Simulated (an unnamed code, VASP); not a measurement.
## One calculation of C2N, two programs

The input INCAR:

```
  ALGO = Normal
  EDIFF = 1E-7
  EDIFFG = -0.04
  ENCUT = 600
  GGA = PE
  IBRION = 2
  ISIF = 3
  ISMEAR = 0
  LASPH = True
  LCHARG = False
  LREAL = False
  LWAVE = False
  NELM = 60
  NSW = 90
  PREC = Accurate
  SIGMA = 0.1
```

KPOINTS

```
k-points
0
Gamma
  6 6 4
```

POSCAR

```
C2N
1.0
    4.1071505500      0.0000000000      0.0000000000
   -2.0535752800      3.5568967200      0.0000000000
    0.0000000000      0.0000000000      5.0982360600
C N
4 2
Direct
    0.6666666700      0.3333333300      0.2500000000
    0.3333333300      0.6666666700      0.7500000000
    0.0000000000      0.0000000000      0.0000000000
    0.0000000000      0.0000000000      0.5000000000
    0.6666666700      0.3333333300      0.7500000000
    0.3333333300      0.6666666700      0.2500000000
```

Input for the unnamed code:

```yaml
crystal:
  lattice:
    - [4.10715055, 0.0, 0.0]
    - [-2.05357528, 3.55689672, 0.0]
    - [0.0, 0.0, 5.09823606]
  atoms:
    - { symbol: C, position: [0.66666667, 0.33333333, 0.25] }
    - { symbol: C, position: [0.33333333, 0.66666667, 0.75] }
    - { symbol: C, position: [0.0, 0.0, 0.0] }
    - { symbol: C, position: [0.0, 0.0, 0.5] }
    - { symbol: "N", position: [0.66666667, 0.33333333, 0.75] }
    - { symbol: "N", position: [0.33333333, 0.66666667, 0.25] }
basis:
  ecutwfc: 420
kpoints:
  mp_grid: { grid: [6, 6, 4] }
hamiltonian:
  xc: pbe
scf:
  occupations: { method: gaussian, width: 0.1 }
  lower_state_search: "off"
output:
  forces: true
  stress: true
  eigenvalues: true
relax:
  adjacent_minimum: "off"
  f_tol: 0.04
  max_steps: 70
  cell: { stress_tol: 0.4 }
```

Change from the starting cell: species swapped into the Pr2Tl type (P6_3/mmc, No. 194).

Alike in both runs: task relaxation of cell and atoms; functional PBE; k mesh 6 × 6 × 4; occupations gaussian, width 0.1 eV; no spin polarisation.

|  | VASP | unnamed code |
| --- | --- | --- |
| version | VASP 6.6.1 | unnamed code |
| potentials or method | VASP PAW PBE potentials, release 64 (C, N), cutoff 600 eV | scalar-relativistic, plane waves, PAW |
| valence electrons in the cell | 26 | 26 |

|  | VASP | unnamed code | unnamed code less VASP |
| --- | --- | --- | --- |
| gap on the k mesh at the Fermi level, each at its own relaxed structure (eV) | none | none | - |
| relaxed volume (Å³/atom) | 10.21 | 13.50 | +3.291 |
| relaxed length of the cell vector where the two differ most in proportion (Å) | 5.329 | 6.123 | +0.7938 |

A gap of «none» marks a metal or a gap that the smearing closes. One of these differences is far larger than is usual between the two programs; its cause wasn't traced.

Noted on VASP's run: the volume moved by over 15 %.

Cost of the runs:

- unnamed code: 139 s of wall time on 1 thread of an Intel Xeon at 2.5 GHz (Skylake/Cascade Lake), started by `dft run input.yaml --threads 1 --pin off --max-ram 2560MiB --backend cpu --events-out ev --progress --plain --runs-dir out`.

Each time is that of a single run on a shared host, so it is rough. The unnamed code's time covers its whole relaxation, of 30 steps. The unnamed code was a development build. These times show the scale of the cost.

Follow-up:

The output of the VASP run above holds a warning:

```
Your highest band is occupied at some k-points! Unless you are
performing a calculation for an insulator or semiconductor, without
unoccupied bands, you have included TOO FEW BANDS!! Please increase
the parameter NBANDS in file INCAR to ensure that the highest band
is unoccupied at all k-points. It is always recommended to include
a few unoccupied bands to accelerate the convergence of
molecular-dynamics runs (even for insulators or semiconductors),
since the presence of unoccupied bands improves wavefunction
prediction and helps to suppress 'band-crossings'.
```

With 17 bands the highest one wasn't always empty. A run without an empty band can't tell whether further states should be occupied, and if they should, its results are off.

The run was repeated with this line in the INCAR, and nothing else changed:

```
NBANDS = 24
```

The warning no longer appears.

|  | first run | second run |
| --- | --- | --- |
| relaxed volume per atom (Å³) | 10.21 | 10.21 |
| relaxed length of the first cell vector (Å) | 5.329 | 5.329 |

Here the values hardly move, which could only be known by checking.

Both runs used VASP 6.6.1, the later one in a build with local bug fixes.
